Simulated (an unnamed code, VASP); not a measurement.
# SnTeSe in two plane-wave programs

One calculation is typed for both programs; each brings its own data sets. How far apart do they land? The cell is taken from a series of runs on this material, whose earlier steps may have relaxed, scaled, displaced or heated it; both programs get it as it stands.

Main program and level: unnamed code; plane waves, with VASP 6.6.1 beside it; PBE.

**1. The starting structure**

The cell holds 3 atoms: 1 Sn, 1 Se and 1 Te. Cell: a = 4.072 Å, b = 4.072 Å, c = 30.000 Å, α = 90.0°, β = 90.0°, γ = 120.0°. Vacuum lies along c.

**2. VASP: zone-centre phonons, PBE**

Second derivatives magnify differences that forces hide, and they need a tight electronic threshold.

Lines of VASP's logs that name or quote its potential files are left out.

Input file INCAR:

```
SYSTEM = SnTeSe
PREC = Accurate
ENCUT = 500
EDIFF = 1E-08
NELM = 120
ISMEAR = 1
SIGMA = 0.2
LREAL = .FALSE.
ALGO = Normal
GGA = PE
NBANDS = 19
LORBIT = 11
LWAVE = .FALSE.
LCHARG = .FALSE.
ISIF = 2
LDIPOL = .TRUE.
IDIPOL = 3
DIPOL = 0.5 0.5 0.332
LVHAR = .TRUE.
IBRION = 8
LASPH = .TRUE.
GGA_COMPAT = .FALSE.
NELMDL = -8
KPAR = 2
```

Input file POSCAR:

```
SnTeSe
1.0
    4.0724645243      0.0000000000      0.0000000000
   -2.0362322621      3.5268577340      0.0000000000
    0.0000000000      0.0000000000     30.0000000000
Sn Se Te
1 1 1
Direct
    0.0000000000      0.0000000000      0.3350168903
    0.3333333333      0.6666666667      0.3864219934
    0.6666666667      0.3333333333      0.2752277828
```

Input file KPOINTS:

```
Automatic mesh
0
Gamma
12 12 1
0 0 0
```

PAW data sets: Sn_d, Se and Te (PBE family, release 64).

Command:

```bash
$ mpirun -np 2 vasp_std
```

Numbers of over 12 decimals in the logs are rounded to 6 here.

Output:

```text
[banner, memory and clock lines left out]
running    2 mpi-ranks, on    1 nodes
 distrk:  each k-point on    1 cores,    2 groups
 distr:  one band on    1 cores,    1 groups

 POSCAR found type information on POSCAR SnSeTe
 POSCAR found :  3 types and       3 ions
 LDA part: xc-table for (Slater+PW92), standard interpolation
 POSCAR, INCAR and KPOINTS ok, starting setup
 FFT: planning ... GRIDC
 FFT: planning ... GRID_SOFT
 FFT: planning ... GRID
 WAVECAR not read
 entering main loop
       N       E                     dE             d eps       ncg     rms          rms(c)
DAV:   1     0.163814290121E+03    0.16381E+03   -0.99654E+03   866   0.967E+02
DAV:   2     0.728529325691E+01   -0.15653E+03   -0.15281E+03   973   0.208E+02
DAV:   3    -0.107073161112E+02   -0.17993E+02   -0.17931E+02   957   0.806E+01
DAV:   4    -0.111866070393E+02   -0.47929E+00   -0.47846E+00  1006   0.160E+01
DAV:   5    -0.111977697284E+02   -0.11163E-01   -0.11162E-01  1075   0.223E+00
DAV:   6    -0.111978957905E+02   -0.12606E-03   -0.12606E-03  1063   0.213E-01
DAV:   7    -0.111979002465E+02   -0.44560E-05   -0.44553E-05  1105   0.350E-02
DAV:   8    -0.111979003267E+02   -0.80245E-07   -0.80439E-07  1071   0.458E-03    0.550E+00
DAV:   9    -0.110029407109E+02    0.19496E+00   -0.68544E-01   944   0.645E+00    0.336E+00
DAV:  10    -0.110040595744E+02   -0.11189E-02   -0.37672E-01   793   0.339E+00    0.972E-01
DAV:  11    -0.109937069825E+02    0.10353E-01   -0.12284E-01   878   0.165E+00    0.338E-01
DAV:  12    -0.109926548247E+02    0.10522E-02   -0.68380E-03   870   0.653E-01    0.218E-01
DAV:  13    -0.109927246442E+02   -0.69819E-04   -0.27733E-03   895   0.227E-01    0.885E-02
DAV:  14    -0.109927050703E+02    0.19574E-04   -0.94512E-04   936   0.154E-01    0.347E-02
[...]
DAV:  24    -0.109928925556E+02   -0.14736E-05   -0.18156E-08   810   0.483E-04    0.288E-04
DAV:  25    -0.109928935825E+02   -0.10269E-05   -0.19248E-08   773   0.543E-04    0.285E-04
DAV:  26    -0.109928938303E+02   -0.24776E-06   -0.11248E-11   830   0.175E-04    0.165E-04
DAV:  27    -0.109928941551E+02   -0.32487E-06   -0.10462E-09   646   0.140E-04    0.478E-05
DAV:  28    -0.109928942599E+02   -0.10481E-06    0.88954E-10   806   0.722E-05    0.514E-05
DAV:  29    -0.109928943206E+02   -0.60672E-07    0.91903E-10   718   0.583E-05    0.232E-05
DAV:  30    -0.109928943403E+02   -0.19676E-07    0.12366E-09   793   0.372E-05    0.261E-05
DAV:  31    -0.109928943433E+02   -0.30268E-08    0.13130E-09   583   0.196E-05
   1 F= -.10992894E+02 E0= -.10992820E+02  d E =-.221576E-03
 Linear response reoptimize wavefunctions to high precision
DAV:   1    -0.109928943459E+02   -0.25607E-08    0.13242E-09   734   0.162E-05
DAV:   2    -0.109928943459E+02   -0.41837E-10    0.13346E-09   539   0.538E-06
DAV:   3    -0.109928943459E+02    0.54570E-11    0.13197E-09   493   0.282E-06
 Linear response DOF=           6
 Linear response progress:
  Degree of freedom:   1/  6
       N       E                     dE             d eps       ncg     rms          rms(c)
RMM:   1    -0.210305979646E+00   -0.21031E+00    0.59356E-01  3325   0.124E+01
RMM:   2    -0.215704209521E+00   -0.53982E-02   -0.14598E-02  5107   0.860E-01    0.795E-02
RMM:   3    -0.215602586372E+00    0.10162E-03   -0.12312E-03  5563   0.243E-01    0.417E-02
RMM:   4    -0.215382696755E+00    0.21989E-03   -0.12698E-04  5728   0.793E-02    0.204E-02
RMM:   5    -0.215264460084E+00    0.11824E-03   -0.21695E-05  5579   0.335E-02    0.539E-03
RMM:   6    -0.215264874149E+00   -0.41407E-06   -0.28466E-06  6244   0.128E-02    0.276E-03
RMM:   7    -0.215273929515E+00   -0.90554E-05   -0.72568E-07  5986   0.494E-03    0.300E-04
RMM:   8    -0.215273629297E+00    0.30022E-06   -0.26092E-07  6367   0.200E-03    0.250E-04
RMM:   9    -0.215275278315E+00   -0.16490E-05   -0.14105E-07  6098   0.886E-04    0.339E-05
RMM:  10    -0.215275408614E+00   -0.13030E-06   -0.38736E-08  6537   0.406E-04    0.157E-05
RMM:  11    -0.215275376166E+00    0.32447E-07   -0.28867E-08  6302   0.194E-04    0.117E-05
RMM:  12    -0.215275367897E+00    0.82691E-08   -0.15712E-08  6327   0.101E-04    0.501E-06
[...]
RMM:   7    -0.228113861765E+00    0.10080E-03   -0.11728E-04  1392   0.462E-02    0.192E-02
RMM:   8    -0.228120286114E+00   -0.64243E-05   -0.16012E-05  1591   0.186E-02    0.651E-03
RMM:   9    -0.228163674649E+00   -0.43389E-04   -0.94732E-06  1420   0.104E-02    0.283E-03
RMM:  10    -0.228182240871E+00   -0.18566E-04   -0.55916E-06  1416   0.694E-03    0.137E-03
RMM:  11    -0.228192916639E+00   -0.10676E-04   -0.36458E-06  1505   0.498E-03    0.945E-04
RMM:  12    -0.228195923411E+00   -0.30068E-05   -0.63487E-07  1536   0.237E-03    0.555E-04
RMM:  13    -0.228198834248E+00   -0.29108E-05   -0.65044E-07  1431   0.204E-03    0.272E-04
RMM:  14    -0.228197783918E+00    0.10503E-05   -0.90142E-07  1550   0.112E-03    0.247E-04
RMM:  15    -0.228196678692E+00    0.11052E-05   -0.32447E-07  1533   0.676E-04    0.118E-04
RMM:  16    -0.228195519008E+00    0.11597E-05   -0.15431E-07  1563   0.441E-04    0.103E-04
RMM:  17    -0.228193907905E+00    0.16111E-05    0.29808E-08  1515   0.294E-04    0.225E-05
RMM:  18    -0.228193614666E+00    0.29324E-06   -0.10989E-07  1599   0.127E-04    0.158E-05
[...]
RMM:   9    -0.804628105777E-01    0.25649E-07    0.74806E-08  6247   0.177E-04    0.273E-05
RMM:  10    -0.804627407420E-01    0.69836E-07   -0.52422E-08  5953   0.649E-05    0.968E-06
RMM:  11    -0.804627678761E-01   -0.27134E-07   -0.48150E-08  6081   0.221E-05    0.595E-06
RMM:  12    -0.804628062763E-01   -0.38400E-07    0.11828E-08  5707   0.106E-05    0.194E-06
RMM:  13    -0.804628072868E-01   -0.10105E-08    0.87774E-09  5689   0.371E-06    0.753E-07
 first order change of Fermi-energy   0.53455E-04
 force on displaced ion       2 direction 1 :  -1.910  -0.001  -0.000
 Linear response progress:
  Degree of freedom:   4/  6
       N       E                     dE             d eps       ncg     rms          rms(c)
RMM:   1    -0.116097508431E+00   -0.11610E+00    0.52772E-02  1625   0.159E+00
RMM:   2    -0.105432757840E+00    0.10665E-01   -0.79213E-03  1413   0.418E-01    0.172E-01
RMM:   3    -0.103921833214E+00    0.15109E-02   -0.43283E-03  1358   0.237E-01    0.128E-01
RMM:   4    -0.102869687623E+00    0.10521E-02   -0.46870E-04  1295   0.105E-01    0.391E-02
RMM:   5    -0.102890058494E+00   -0.20371E-04   -0.11838E-04  1334   0.448E-02    0.191E-02
RMM:   6    -0.102994261479E+00   -0.10420E-03   -0.91270E-06  1478   0.152E-02    0.105E-02
RMM:   7    -0.103094964795E+00   -0.10070E-03   -0.92200E-06  1432   0.110E-02    0.233E-03
RMM:   8    -0.103100398164E+00   -0.54334E-05   -0.84233E-07  1481   0.332E-03    0.181E-03
RMM:   9    -0.103150190782E+00   -0.49793E-04   -0.17142E-06  1334   0.361E-03    0.120E-03
RMM:  10    -0.103163553809E+00   -0.13363E-04   -0.69708E-07  1434   0.177E-03    0.504E-04
RMM:  11    -0.103177784123E+00   -0.14230E-04   -0.76928E-07  1315   0.185E-03    0.324E-04
RMM:  12    -0.103177512148E+00    0.27197E-06   -0.30614E-07  1523   0.629E-04    0.195E-04
RMM:  13    -0.103178018744E+00   -0.50660E-06   -0.27137E-07  1368   0.899E-04    0.116E-04
RMM:  14    -0.103177335700E+00    0.68304E-06   -0.69425E-09  1552   0.204E-04    0.630E-05
[...]
RMM:  18    -0.103174664508E+00    0.63721E-07   -0.20932E-08  1504   0.331E-05    0.689E-06
RMM:  19    -0.103174617453E+00    0.47055E-07    0.26808E-08  1437   0.213E-05    0.419E-06
RMM:  20    -0.103174679458E+00   -0.62005E-07    0.73905E-09  1388   0.956E-06    0.122E-06
RMM:  21    -0.103174756852E+00   -0.77394E-07    0.92979E-09  1328   0.666E-06    0.171E-06
RMM:  22    -0.103174851247E+00   -0.94395E-07    0.41080E-09  1347   0.449E-06    0.713E-07
RMM:  23    -0.103174906117E+00   -0.54870E-07    0.18332E-09  1265   0.305E-06    0.777E-07
RMM:  24    -0.103174919350E+00   -0.13233E-07    0.63647E-10   924   0.187E-06    0.467E-07
RMM:  25    -0.103174922524E+00   -0.31736E-08    0.60178E-10   816   0.150E-06    0.121E-07
 first order change of Fermi-energy  -0.49739E+00
 force on displaced ion       2 direction 3 :  -0.000   0.000  -7.905
 Linear response progress:
  Degree of freedom:   5/  6
       N       E                     dE             d eps       ncg     rms          rms(c)
RMM:   1    -0.442737265929E-01   -0.44274E-01    0.33163E-02  6335   0.890E-01
RMM:   2    -0.440569978883E-01    0.21673E-03   -0.20832E-03  4997   0.232E-01    0.631E-02
RMM:   3    -0.441762442597E-01   -0.11925E-03   -0.14718E-04  5473   0.695E-02    0.429E-02
RMM:   4    -0.443045834893E-01   -0.12834E-03   -0.19753E-05  5592   0.285E-02    0.138E-02
RMM:   5    -0.443621684500E-01   -0.57585E-04   -0.20831E-06  5792   0.107E-02    0.309E-03
RMM:   6    -0.443645581196E-01   -0.23897E-05   -0.43334E-07  5633   0.386E-03    0.527E-04
RMM:   7    -0.443660687824E-01   -0.15107E-05   -0.25482E-07  5890   0.104E-03    0.236E-04
RMM:   8    -0.443668595468E-01   -0.79076E-06   -0.82917E-08  5650   0.387E-04    0.477E-05
RMM:   9    -0.443669066916E-01   -0.47145E-07    0.90652E-08  6361   0.129E-04    0.261E-05
RMM:  10    -0.443668801654E-01    0.26526E-07   -0.16853E-08  5809   0.449E-05    0.106E-05
RMM:  11    -0.443668896977E-01   -0.95323E-08   -0.36990E-08  5446   0.216E-05    0.402E-06
 first order change of Fermi-energy  -0.37852E-04
 force on displaced ion       3 direction 1 :  -1.835  -0.000   0.000
 Linear response progress:
  Degree of freedom:   6/  6
       N       E                     dE             d eps       ncg     rms          rms(c)
RMM:   1    -0.787626773296E-01   -0.78763E-01    0.42179E-02  1626   0.131E+00
RMM:   2    -0.700430986870E-01    0.87196E-02   -0.74827E-03  1441   0.410E-01    0.179E-01
RMM:   3    -0.691425044824E-01    0.90059E-03   -0.49068E-03  1419   0.255E-01    0.144E-01
RMM:   4    -0.677833840214E-01    0.13591E-02   -0.54194E-04  1294   0.105E-01    0.558E-02
RMM:   5    -0.677991286806E-01   -0.15745E-04   -0.12921E-04  1402   0.494E-02    0.241E-02
RMM:   6    -0.678664782550E-01   -0.67350E-04   -0.11043E-05  1467   0.167E-02    0.131E-02
RMM:   7    -0.679628320505E-01   -0.96354E-04   -0.62288E-06  1341   0.105E-02    0.233E-03
RMM:   8    -0.679804505209E-01   -0.17618E-04   -0.11145E-06  1519   0.423E-03    0.164E-03
RMM:   9    -0.680284430364E-01   -0.47993E-04   -0.13809E-06  1343   0.337E-03    0.835E-04
RMM:  10    -0.680433646870E-01   -0.14922E-04   -0.49141E-07  1421   0.165E-03    0.545E-04
RMM:  11    -0.680569611156E-01   -0.13596E-04   -0.84192E-07  1324   0.196E-03    0.264E-04
RMM:  12    -0.680578517470E-01   -0.89063E-06   -0.22531E-07  1500   0.638E-04    0.183E-04
RMM:  13    -0.680581850812E-01   -0.33333E-06   -0.29462E-07  1339   0.889E-04    0.814E-05
RMM:  14    -0.680574868804E-01    0.69820E-06    0.16631E-08  1520   0.296E-04    0.574E-05
[...]
RMM:  18    -0.680549735911E-01    0.19770E-06    0.83912E-08  1430   0.440E-05    0.565E-06
RMM:  19    -0.680549302902E-01    0.43301E-07    0.56705E-08  1499   0.195E-05    0.196E-06
RMM:  20    -0.680549728798E-01   -0.42590E-07   -0.15070E-10  1404   0.799E-06    0.132E-06
RMM:  21    -0.680550722751E-01   -0.99395E-07   -0.10380E-09  1288   0.777E-06    0.107E-06
RMM:  22    -0.680551334269E-01   -0.61152E-07   -0.43918E-10  1282   0.367E-06    0.846E-07
RMM:  23    -0.680551845055E-01   -0.51079E-07    0.68159E-10  1199   0.302E-06    0.293E-07
RMM:  24    -0.680551946305E-01   -0.10125E-07    0.82321E-09   973   0.193E-06    0.260E-07
RMM:  25    -0.680552010278E-01   -0.63973E-08    0.19964E-09   786   0.133E-06    0.695E-08
 first order change of Fermi-energy  -0.13705E+01
 force on displaced ion       3 direction 3 :   0.000  -0.000  -6.249
 Linear response finished
```

Parts of OUTCAR (step 2):

```text
ion  position               nearest neighbor table
   1  0.000  0.000  0.335-   2 2.81   2 2.81   2 2.81   3 2.96   3 2.96   3 2.96
   2  0.333  0.667  0.386-   1 2.81   1 2.81   1 2.81
   3  0.667  0.333  0.275-   1 2.96   1 2.96   1 2.96

  LATTYP: Found a hexagonal cell.
 ALAT       =     4.0724645243
 C/A-ratio  =     7.3665466749

 Subroutine GETGRP returns: Found  6 space group operations
 (whereof  6 operations were pure point group operations)

The static configuration has the point symmetry C_3v.

 Found     19 irreducible k-points:

   k-points           NKPTS =     19   k-points in BZ     NKDIM =     19   number of bands    NBANDS=     19

   dimension x,y,z NGX =    30 NGY =   30 NGZ =  224
   dimension x,y,z NGXF=    60 NGYF=   60 NGZF=  448

   ENCUT  =  500.0 eV  36.75 Ry    6.06 a.u.   7.43  7.43 54.70*2*pi/ulx,y,z

   NELECT =      26.0000    total number of electrons

 k-points in reciprocal lattice and weights: Automatic mesh
   0.00000000  0.00000000  0.00000000       0.007
   0.08333333  0.00000000  0.00000000       0.042
   0.16666667 -0.00000000  0.00000000       0.042
   0.25000000  0.00000000  0.00000000       0.042
   0.33333333  0.00000000  0.00000000       0.042
   0.41666667 -0.00000000  0.00000000       0.042
   0.50000000  0.00000000  0.00000000       0.021
   0.08333333  0.08333333  0.00000000       0.042
   0.16666667  0.08333333  0.00000000       0.083
[...]
0.33333333  0.25000000  0.00000000       0.083
   0.33333333  0.33333333  0.00000000       0.014

 dipolmoment           0.000000      0.000000      0.030355 electrons x Angstroem

 average (electrostatic) potential at core
       1-110.4553       2 -61.1934       3 -97.0875

  Total       -0.9247514     -0.9247514      0.0254868     -0.0000000      0.0000000      0.0000000
  in kB       -3.4385003     -3.4385003      0.0947674     -0.0000000      0.0000000      0.0000000
  external PRESSURE =      -2.2607444 kB  Pullay stress =       0.0000000 kB

  energy-cutoff  :      500.00
  volume of cell :      430.89
      direct lattice vectors                 reciprocal lattice vectors
     4.072464524  0.000000000  0.000000000     0.245551556  0.141769257  0.000000000
    -2.036232262  3.526857734  0.000000000     0.000000000  0.283538514  0.000000000
     0.000000000  0.000000000 30.000000000     0.000000000  0.000000000  0.033333333

 POSITION                                       TOTAL-FORCE (eV/Angst)
 -----------------------------------------------------------------------------------
      0.00000      0.00000     10.05051         0.000000     -0.000000     -0.003636
     -0.00000      2.35124     11.59266        -0.000000      0.000000      0.012909
      2.03623      1.17562      8.25683        -0.000000      0.000000     -0.009272
 -----------------------------------------------------------------------------------
    total drift:                                0.000000      0.000000     -0.000284

 Eigenvectors and eigenvalues of the dynamical matrix
 ----------------------------------------------------

   1 f  =    5.912843 THz    37.151489 2PiTHz  197.231216 cm-1    24.453543 meV
             X         Y         Z           dx          dy          dz
      0.000000  0.000000 10.050507    -0.000000   -0.000000   -0.568617
     -0.000000  2.351238 11.592660    -0.000000   -0.000000    0.793043
      2.036232  1.175619  8.256833     0.000000    0.000000    0.218535

   2 f  =    3.816526 THz    23.979942 2PiTHz  127.305613 cm-1    15.783877 meV
             X         Y         Z           dx          dy          dz
      0.000000  0.000000 10.050507    -0.000000   -0.000000    0.279706
     -0.000000  2.351238 11.592660     0.000000    0.000000    0.436230
      2.036232  1.175619  8.256833     0.000000    0.000000   -0.855259

   3 f  =    3.227064 THz    20.276240 2PiTHz  107.643265 cm-1    13.346058 meV
             X         Y         Z           dx          dy          dz
      0.000000  0.000000 10.050507     0.699642    0.271550    0.000000
     -0.000000  2.351238 11.592660    -0.570959   -0.221605    0.000000
      2.036232  1.175619  8.256833    -0.231488   -0.089847   -0.000000

   4 f  =    3.227064 THz    20.276240 2PiTHz  107.643265 cm-1    13.346058 meV
             X         Y         Z           dx          dy          dz
      0.000000  0.000000 10.050507     0.271550   -0.699642   -0.000000
     -0.000000  2.351238 11.592660    -0.221605    0.570959   -0.000000
      2.036232  1.175619  8.256833    -0.089847    0.231488   -0.000000

   5 f  =    2.287748 THz    14.374346 2PiTHz   76.311067 cm-1     9.461362 meV
             X         Y         Z           dx          dy          dz
      0.000000  0.000000 10.050507     0.242625    0.094169   -0.000000
     -0.000000  2.351238 11.592660     0.577305    0.224067   -0.000000
      2.036232  1.175619  8.256833    -0.690603   -0.268041   -0.000000

   6 f  =    2.287748 THz    14.374346 2PiTHz   76.311067 cm-1     9.461362 meV
             X         Y         Z           dx          dy          dz
      0.000000  0.000000 10.050507    -0.094169    0.242625    0.000000
     -0.000000  2.351238 11.592660    -0.224067    0.577305    0.000000
      2.036232  1.175619  8.256833     0.268041   -0.690603    0.000000

   7 f/i=    0.013125 THz     0.082468 2PiTHz    0.437808 cm-1     0.054281 meV
             X         Y         Z           dx          dy          dz
      0.000000  0.000000 10.050507    -0.141297   -0.590814    0.000000
     -0.000000  2.351238 11.592660    -0.114284   -0.477860    0.000000
      2.036232  1.175619  8.256833    -0.145176   -0.607031    0.000000

   8 f/i=    0.013125 THz     0.082468 2PiTHz    0.437808 cm-1     0.054281 meV
             X         Y         Z           dx          dy          dz
      0.000000  0.000000 10.050507     0.590814   -0.141297    0.000000
     -0.000000  2.351238 11.592660     0.477860   -0.114284    0.000000
      2.036232  1.175619  8.256833     0.607031   -0.145176    0.000000

   9 f/i=    1.269711 THz     7.977832 2PiTHz   42.353014 cm-1     5.251102 meV
             X         Y         Z           dx          dy          dz
      0.000000  0.000000 10.050507     0.000000   -0.000000   -0.773589
     -0.000000  2.351238 11.592660     0.000000   -0.000000   -0.425189
      2.036232  1.175619  8.256833     0.000000   -0.000000   -0.469866

 ELASTIC MODULI CONTR FROM IONIC RELAXATION (kBar)
 Direction    XX          YY          ZZ          XY          YZ          ZX
 --------------------------------------------------------------------------------
 XX         -46.2685    -31.0066    -66.5851     -0.0000      7.2140      0.0000
 YY         -31.0066    -46.2685    -66.5851     -0.0000     -7.2140     -0.0000
 ZZ         -66.5851    -66.5851   -135.2029     -0.0000     -0.0000      0.0000
 XY          -0.0000     -0.0000     -0.0000     -7.6309     -0.0000     14.0707
 YZ           7.2140     -7.2140     -0.0000     -0.0000    -22.1718     -0.0000
 ZX           0.0000     -0.0000      0.0000     14.0707     -0.0000    -67.6327
 --------------------------------------------------------------------------------

 vacuum level on the upper side and lower side of the slab         2.332         1.950
```

Energies printed during the response cycles are not total energies of the cell.

**A fault in the set-up: the dipole correction in a response run**

The input of VASP's phonon run in step 2 combines linear response (IBRION = 8) with the dipole correction (LDIPOL). VASP doesn't warn of that, but in this version the combination can spoil the modes that move atoms along the normal. The modes show it: a free slab can be moved in any direction at no cost, so three of them must be zero, yet only two lie within 10 cm⁻¹ of zero.

The rerun leaves the dipole correction out. Changes to INCAR:

```diff
-LDIPOL = .TRUE.
-IDIPOL = 3
-DIPOL = 0.5 0.5 0.332
-LVHAR = .TRUE.
-KPAR = 2
+KPAR = 8
```

KPAR shares the k points among the ranks. Before and after:

| run | LDIPOL |
| --- | --- |
| first run | on |
| rerun | off |
| finite displacements | on |

The modes in cm⁻¹, with imaginary ones negative and each column sorted, so that a row need not be the same vibration throughout:

| no. | first run | rerun | finite displacements |
| --- | --- | --- | --- |
| 1 | -42.4 | -0.4 | -0.1 |
| 2 | -0.4 | -0.4 | -0.1 |
| 3 | -0.4 | -0.1 | -0.1 |
| 4 | 76.3 | 76.3 | 76.4 |
| 5 | 76.3 | 76.3 | 76.4 |
| 6 | 107.6 | 107.6 | 108.2 |
| 7 | 107.6 | 107.6 | 108.2 |
| 8 | 127.3 | 131.0 | 131.1 |
| 9 | 197.2 | 203.0 | 203.3 |

Finite displacements (IBRION = 6) are an independent check, and do work with the dipole correction. Row by row, the rerun and that check differ by at most 0.6 cm⁻¹. The first run was on 2 MPI ranks of AMD EPYC 7R43 (Zen 3), shared host. The new runs used another build of VASP 6.6.1, on 8 MPI ranks of AMD EPYC (Zen 3) in a virtual machine, shared host.

Row by row, the first run and the rerun differ most at no. 1 (-42.4 against -0.4 cm⁻¹) and no. 9 (197.2 against 203.0 cm⁻¹). The new values replace the first ones. The other numbers above are still those of the first settings.

(Continued in part 2 of 2.)

[Lines on the potential files, build, host, timing and source positions are cut from VASP's logs without a mark.]

[Logs are printed without paths, hosts, clocks, repeated set-up lines and the standing remarks that a program may print on its own settings, such as how far it seeks lower states.]

[Hosts, paths, dates, database ids (printed as entryN), source tags and the programs' standing remarks are cut or masked in the printed files.]

[VASP runs that did not converge can be left out without a line of their own.]
